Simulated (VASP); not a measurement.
Input of a VASP 6.6.1 run:

Contents of POSCAR:

```
Cu2O
1.0
    4.2600000000      0.0000000000      0.0000000000
    0.0000000000      4.2600000000      0.0000000000
    0.0000000000      0.0000000000      4.2600000000
Cu O
4 2
Direct
    0.2500000000      0.2500000000      0.2500000000
    0.2500000000      0.7500000000      0.7500000000
    0.7500000000      0.7500000000      0.2500000000
    0.7500000000      0.2500000000      0.7500000000
    0.0000000000      0.0000000000      0.0000000000
    0.5000000000      0.5000000000      0.5000000000
```

Contents of INCAR.step1:

```
PREC     = Accurate       # precision mode
ENCUT    = 500            # plane-wave cutoff, eV
EDIFF    = 1E-8           # SCF threshold, eV
ISMEAR   = 0              # smearing method
SIGMA    = 0.01           # smearing width, eV
LREAL    = False          # projectors in reciprocal space
LASPH    = True           # aspherical terms in the spheres
NELM     = 100            # most SCF steps
ALGO     = Normal         # electronic algorithm
LWAVE    = True           # write WAVECAR
LCHARG   = False          # write CHGCAR
GGA      = PE             # functional
```

INCAR.step2

```
PREC     = Accurate       # precision mode
ENCUT    = 500            # plane-wave cutoff, eV
EDIFF    = 1E-8           # SCF threshold, eV
ISMEAR   = 0              # smearing method
SIGMA    = 0.01           # smearing width, eV
LREAL    = False          # projectors in reciprocal space
LASPH    = True           # aspherical terms in the spheres
NELM     = 1              # most SCF steps
ALGO     = Exact          # electronic algorithm
LWAVE    = True           # write WAVECAR
LCHARG   = False          # write CHGCAR
GGA      = PE             # functional
NBANDS   = 128            # bands
LOPTICS  = True           # frequency-dependent dielectric function
ISTART   = 1
```

The input INCAR.step3:

```
PREC     = Accurate       # precision mode
ENCUT    = 500            # plane-wave cutoff, eV
EDIFF    = 1E-8           # SCF threshold, eV
ISMEAR   = 0              # smearing method
SIGMA    = 0.01           # smearing width, eV
LREAL    = False          # projectors in reciprocal space
LASPH    = True           # aspherical terms in the spheres
ALGO     = EVGW0          # electronic algorithm
LWAVE    = False          # write WAVECAR
LCHARG   = False          # write CHGCAR
GGA      = PE             # functional
NELMGW   = 1            
NBANDS   = 128            # bands
ENCUTGW  = 80.0           # cutoff of the response function
NOMEGA   = 48             # frequency points
PRECFOCK = Fast         
ISTART   = 1            
NBANDSGW = 36
```

The input KPOINTS:

```
Automatic mesh
0
Gamma
  3 3 3
```

Potentials or basis: VASP PAW PBE potentials, release 64 (Cu_GW, O_GW).

Launch:

```console
$ cat potpaw_PBE.64/Cu_GW/POTCAR potpaw_PBE.64/O_GW/POTCAR > POTCAR
$ cp INCAR.step1 INCAR
$ mpirun -np 1 vasp_std > vasp.out
$ cp INCAR.step2 INCAR
$ mpirun -np 1 vasp_std > vasp.out
$ cp INCAR.step3 INCAR
$ mpirun -np 1 vasp_std > vasp.out
```

(1) What does it give for the quasiparticle gap?

(2) Estimate the least direct quasiparticle gap.

(3) Predict the band gap on the k mesh, mean-field level.

Answers

(1) 1.45 eV.

(2) 1.45 eV.

(3) 0.54 eV, direct.

Caveat: the k points lie up to 0.49 Å⁻¹ apart; screening cutoff and mesh are small and nothing is extrapolated, so the quasiparticle values aren't converged.

Time and hardware: the VASP run behind this (6 atoms in its input) took 7.2 min (wall time) on one MPI rank of Intel Xeon 8259CL. The host was shared with other jobs.

A second look at the settings:

The output of the VASP run above holds a warning:

```
Automatic setting of frequency mesh for GW failed. Frequency mesh
properly not suitable for determining QP energies. Consider
increasing number of kpoints.
```

The frequency grid, with NOMEGA = 48 and OMEGAMAX left to VASP, is too coarse for a Kohn–Sham gap of 0.54 eV. The warning speaks of k-points, but it appears when OMEGAMAX/NOMEGA is more than about half the Kohn–Sham gap, and a denser frequency grid ends it on the same k mesh.

So the calculation was run again with these lines in the INCAR, and nothing else changed:

```
NOMEGA = 128
OMEGAMAX = 30
```

The warning no longer appears. A third run, with NOMEGA = 224, tests whether that is enough.

|  | first run | second run | third run |
| --- | --- | --- | --- |
| quasiparticle gap (eV) | 1.45 | 1.42 | 1.40 |

Here the coarse grid did little harm: the three gaps lie within 0.05 eV. That could only be known by checking. The k mesh, the bands and the response cutoff are unchanged, so this says nothing about their convergence.

All runs used VASP 6.6.1, the later ones in a build with local bug fixes that don't change this comparison. The second took 164 s on one core of an Intel Xeon 6975P-C, on a shared host.
